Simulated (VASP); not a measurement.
# Mg (P6_3/mmc) in VASP: single point with PBE

Aim: the single point of Mg with PBE.

Program: VASP 6.6.1. These are calculated values, not measurements. Logs are shortened: lines on timing, memory, paths and dates and some standing lists are left out, and cuts for length are marked.

## 1. The cell of the first run

It takes space group P6_3/mmc (No. 194, hexagonal). Conventional cell: a = 3.208 Å, b = 3.208 Å, c = 5.144 Å, α = 90.00°, β = 90.00°, γ = 120.00°. Within 4.2 Å of Mg (site symmetry -6m2) lie 12 Mg at 3.17 to 3.21 Å.

## 2. Single point, PBE

INCAR reads:

```
SYSTEM = Mg
PREC = Accurate
ENCUT = 600
EDIFF = 1E-6
ISMEAR = -5
SIGMA = 0.1
LREAL = .FALSE.
LASPH = .TRUE.
NELM = 120
ALGO = Normal
ISIF = 2
LWAVE = .FALSE.
LCHARG = .TRUE.
GGA = PE
LELF = .TRUE.
LVHAR = .TRUE.
ISYM = 0
NBANDS = 17
GGA_COMPAT = .FALSE.
```

KPOINTS reads:

```
regular mesh
0
G
  18 18 8
  0 0 0
```

POSCAR reads:

```
Mg
1.0
    3.2084666627      0.0000000000      0.0000000000
   -1.6042333313      2.7786136371      0.0000000000
    0.0000000000      0.0000000000      5.1442217556
Mg
2
Direct
    0.3333333333      0.6666666667      0.2500000000
    0.6666666667      0.3333333333      0.7500000000
```

Potentials or basis: VASP PAW PBE potentials, release 64 (Mg_sv).

Launch:

```sh
$ cat potpaw_PBE.64/Mg_sv/POTCAR > POTCAR
$ mpirun -np 1 vasp_std > vasp.out
```

OUTCAR:

```text
SYSTEM = Mg
   PREC = Accurate
   ENCUT = 600
   EDIFF = 1E-6
   ISMEAR = -5
   LREAL = .FALSE.
   LASPH = .TRUE.
   NELM = 120
   ISIF = 2
   GGA = PE
   ISYM = 0

 ion  position               nearest neighbor table
   1  0.333  0.667  0.250-
   2  0.667  0.333  0.750-

IMPORTANT INFORMATION: All symmetrisations will be switched off!
NOSYMM: (Re-)initialisation of all symmetry stuff for point group C_1.

----------------------------------------------------------------------------------------

                                     Primitive cell

  volume of cell :      45.8612

  direct lattice vectors                    reciprocal lattice vectors
     3.208466663  0.000000000  0.000000000     0.311675359  0.179945853  0.000000000
    -1.604233331  2.778613637  0.000000000     0.000000000  0.359891705  0.000000000
     0.000000000  0.000000000  5.144221756     0.000000000  0.000000000  0.194392864

  length of vectors
     3.208466663  3.208466663  5.144221756     0.359891705  0.359891705  0.194392864

  position of ions in fractional coordinates (direct lattice)
     0.333333333  0.666666667  0.250000000
     0.666666667  0.333333333  0.750000000

  ion indices of the primitive-cell ions
   primitive index   ion index
                 1           1
                 2           2

----------------------------------------------------------------------------------------

 KPOINTS: regular mesh

Automatic generation of k-mesh.
 Grid dimensions read from file:
 generate k-points for:   18   18    8

 Generating k-lattice:

  Cartesian coordinates                     Fractional coordinates (reciprocal lattice)
     0.017315298  0.009996992  0.000000000     0.055555556 -0.000000000  0.000000000
     0.000000000  0.019993984  0.000000000     0.000000000  0.055555556  0.000000000
     0.000000000  0.000000000  0.024299108     0.000000000  0.000000000  0.125000000

  Length of vectors
     0.019993984  0.019993984  0.024299108

  Shift w.r.t. Gamma in fractional coordinates (k-lattice)
     0.000000000  0.000000000  0.000000000

 TETIRR: Found   7776 inequivalent tetrahedra from    15552

 Subroutine IBZKPT returns following result:
 ===========================================

 Found   1300 irreducible k-points:

 Following reciprocal coordinates:
            Coordinates               Weight
  0.000000  0.000000  0.000000      1.000000
  0.055556  0.000000  0.000000      2.000000
[... 40 lines left out ...]
   NELM   =    120;   NELMIN=  2; NELMDL= -5     # of ELM steps
   EDIFF  = 0.1E-05   stopping-criterion for ELM
   LREAL  =      F    real-space projection
   EDIFFG = 0.1E-04   stopping-criterion for IOM
   NSW    =      0    number of steps for IOM
   IBRION =     -1    ionic relax: 0-MD 1-quasi-New 2-CG
   NFREE  =      0    steps in history (QN), initial steepest desc. (CG)
   ISIF   =      2    stress and relaxation
   ISYM   =      0    0-nonsym 1-usesym 2-fastsym
   POTIM  = 0.5000    time-step for ionic-motion
   TEBEG  =    0.0;   TEEND  =   0.0 temperature during run
   PSTRESS=    0.0 pullay stress
   NELECT =      20.0000    total number of electrons
   NUPDOWN=      -1.0000    fix difference up-down
   EMIN   =  10.00;   EMAX   =-10.00  energy-range for DOS
   EFERMI =   0.00;   METHOD = LEGACY
   ISMEAR =    -5;   SIGMA  =   0.10  broadening in eV -4-tet -1-fermi 0-gaus
   EFERMI_NEDOS =   21; number of points for ismear=-14 and -15
   IALGO  =     38    algorithm
   IMIX   =      4    mixing-type and parameters
     AMIX     =   0.40;   BMIX     =  1.00
     AMIX_MAG =   1.60;   BMIX_MAG =  1.00
  volume/ion in A,a.u.               =      22.93       154.74
  Fermi-wavevector in a.u.,A,eV,Ry     =   1.241470  2.346039 20.969963  1.541249
  Thomas-Fermi vector in A             =   2.375867
   LORBIT       =      0    0 simple, 1 ext, 2 COOP (PROOUT), +10 PAW based schemes
   GGA     = PE    functional components
   LHFCALC =     F    Hartree Fock is set to
   AEXX    =    0.0000 exact exchange contribution
   IVDW    =     0    specifies the selected vdW correction
   LEPSILON=     F    determine dielectric tensor
   LRPA    =     F    only Hartree local field effects (RPA)
 non-spin polarized calculation
 Fermi weights with tetrahedron method with Bloechl corrections
  energy-cutoff  :      600.00
  volume of cell :       45.86
 maximum number of plane-waves:      1558
 NGX is ok and might be reduce to    28
   NGX = 13   NGY = 13   NGZ = 21

 number of electron      20.0000005 magnetization

 Free energy of the ion-electron system (eV)
  ---------------------------------------------------
  ext. energy  EPLUGINS =         0.00000000
  ---------------------------------------------------
  free energy    TOTEN  =        -3.05652219 eV

  energy without entropy =       -3.05652219  energy(sigma->0) =       -3.05652219

 E-fermi :   2.4575     XC(G=0):  -8.7497

 val. band max:        2.6295081109   @ k =  -0.4444  -0.2778   0.2500
 cond. band min:       2.2221892939   @ k =   0.0000   0.2222   0.0000
 fundamental gap:     -0.4073188170
 Fermi energy:         2.4574827252

 k-point     1 :       0.0000    0.0000    0.0000
  band No.  band energies     occupation
      1     -73.5505      2.00000
      2     -73.5475      2.00000
      3     -40.3316      2.00000
      4     -40.3048      2.00000
      5     -40.3048      2.00000
      6     -40.2996      2.00000
[... 457 lines left out ...]
      4     -40.3214      2.00000
      5     -40.3182      2.00000
      6     -40.3117      2.00000
[... 9 lines left out ...]
     16      10.7458      0.00000
     17      13.6359      0.00000

 [... further k-points ...]

------------------------ aborting loop because EDIFF is reached ----------------------------------------

  FORCE on cell =-STRESS in cart. coord.  units (eV):
  Direction    XX          YY          ZZ          XY          YZ          ZX
  --------------------------------------------------------------------------------------
  -------------------------------------------------------------------------------------
  Total       -0.1597882     -0.1619697     -0.0737862     -0.0018665      0.0074226     -0.0128527
  in kB       -5.5822578     -5.6584689     -2.5777477     -0.0652068      0.2593111     -0.4490150
  external PRESSURE =      -4.6061581 kB  Pullay stress =       0.0000000 kB

 VOLUME and BASIS-vectors are now :
 -----------------------------------------------------------------------------
  energy-cutoff  :      600.00
  volume of cell :       45.86
      direct lattice vectors                 reciprocal lattice vectors
     3.208466663  0.000000000  0.000000000     0.311675359  0.179945853  0.000000000
    -1.604233331  2.778613637  0.000000000     0.000000000  0.359891705  0.000000000
     0.000000000  0.000000000  5.144221756     0.000000000  0.000000000  0.194392864

 POSITION                                       TOTAL-FORCE (eV/Angst)
 -----------------------------------------------------------------------------------
     -0.00000      1.85241      1.28606        -0.000123      0.000086     -0.000315
      1.60423      0.92620      3.85817         0.000123     -0.000086      0.000315
 -----------------------------------------------------------------------------------
    total drift:                                0.000063     -0.000066     -0.000318

  FREE ENERGIE OF THE ION-ELECTRON SYSTEM (eV)
  ---------------------------------------------------
  free  energy   TOTEN  =        -3.0565221898 eV

  energy  without entropy=       -3.0565221898  energy(sigma->0) =       -3.05652219
```

stdout:

```text
POSCAR found type information on POSCAR Mg
 POSCAR found :  1 types and       2 ions
 scaLAPACK will be used
 LDA part: xc-table for (Slater+PW92), standard interpolation
 POSCAR, INCAR and KPOINTS ok, starting setup
 FFT: planning ... GRIDC
 FFT: planning ... GRID_SOFT
 FFT: planning ... GRID
 WAVECAR not read
 entering main loop
 -----------------------------------------------------------------------------
|                                                                             |
|           W    W    AA    RRRRR   N    N  II  N    N   GGGG   !!!           |
|           W    W   A  A   R    R  NN   N  II  NN   N  G    G  !!!           |
|           W    W  A    A  R    R  N N  N  II  N N  N  G       !!!           |
|           W WW W  AAAAAA  RRRRR   N  N N  II  N  N N  G  GGG   !            |
|           WW  WW  A    A  R   R   N   NN  II  N   NN  G    G                |
|           W    W  A    A  R    R  N    N  II  N    N   GGGG   !!!           |
|                                                                             |
|     Tetrahedron method does not include variations of the Fermi             |
|     occupations, so forces and stress will be inaccurate. We suggest        |
|     using a different smearing scheme ISMEAR = 1 or 2 for metals in         |
|     relaxations.                                                            |
|                                                                             |
 -----------------------------------------------------------------------------
```

It took 12 min on 1 thread of Intel Xeon Platinum 8124M at 3.00GHz (Skylake/Cascade Lake), shared host; peak memory 0.96 GiB.

What came out:

```yaml
Free_energy: -3.0565 eV
Pressure: -0.5 GPa
Band_gap_on_the_k_mesh: zero (bands 10 and 11 overlap by 2.14 eV)
```

Levels at points of the mesh, in eV from the Fermi level:
| k point | band 6 | band 7 | band 8 | band 9 | band 10 | band 11 | band 12 | band 13 | band 14 | band 15 |
| --- | --- | --- | --- | --- | --- | --- | --- | --- | --- | --- |
| (0.00, 0.00, 0.00) | -42.76 | -42.76 | -42.76 | -6.96 | -1.65 | -1.15 | 10.77 | 10.77 | 10.86 | 10.86 |
| (0.50, 0.00, 0.00) | -42.77 | -42.76 | -42.76 | -2.20 | -2.20 | 2.64 | 3.01 | 3.34 | 3.72 | 6.72 |
| (0.00, 0.50, 0.00) | -42.77 | -42.76 | -42.76 | -2.20 | -2.20 | 2.64 | 3.01 | 3.34 | 3.72 | 6.72 |
| (0.50, 0.50, 0.00) | -42.77 | -42.76 | -42.76 | -2.20 | -2.20 | 2.64 | 3.01 | 3.34 | 3.72 | 6.72 |
| (0.00, 0.00, 0.50) | -42.76 | -42.76 | -42.76 | -5.54 | -5.54 | 5.19 | 5.19 | 11.53 | 11.53 | 11.53 |
| (0.50, 0.00, 0.50) | -42.77 | -42.76 | -42.76 | -1.15 | -1.15 | -0.49 | -0.49 | 7.91 | 7.91 | 8.00 |
| (0.00, 0.50, 0.50) | -42.77 | -42.76 | -42.76 | -1.15 | -1.15 | -0.49 | -0.49 | 7.91 | 7.91 | 8.00 |
| (0.50, 0.50, 0.50) | -42.77 | -42.76 | -42.76 | -1.15 | -1.15 | -0.49 | -0.49 | 7.91 | 7.91 | 8.00 |

Caveat: the cutoff is under 1.25 times the usual one of these potentials, so pressure, stress and relaxed cells hold a basis-set (Pulay) error; tetrahedron occupations give inexact forces and stress in metals.

Refining the calculation:

A setting needs another look in the VASP run above. ENCUT = 600 eV leaves little margin over the default cutoff (ENMAX) of the Mg_sv potential. An incomplete basis shows most in the stress, where it acts as a false pressure (Pulay stress), and so also in a relaxed cell. The usual choice for stresses is about 1.3 times the largest ENMAX.

So the calculation was run again with this line in the INCAR, all else as before:

```
ENCUT = 650
```

|  | first run | second run |
| --- | --- | --- |
| pressure (GPa) | -0.46 | -0.69 |
| largest force on an atom (eV/Å) | 0.000 | 0.000 |

With the change the pressure falls by 0.23 GPa. As far as this setting goes, the second run's values are the better ones. The other settings and the input cell are as before, and weren't tested.

Both runs used VASP 6.6.1, the later one in a build with local bug fixes that don't change this comparison. The second took 27 min on one core of an Intel Xeon Platinum 8375C, on a shared host.
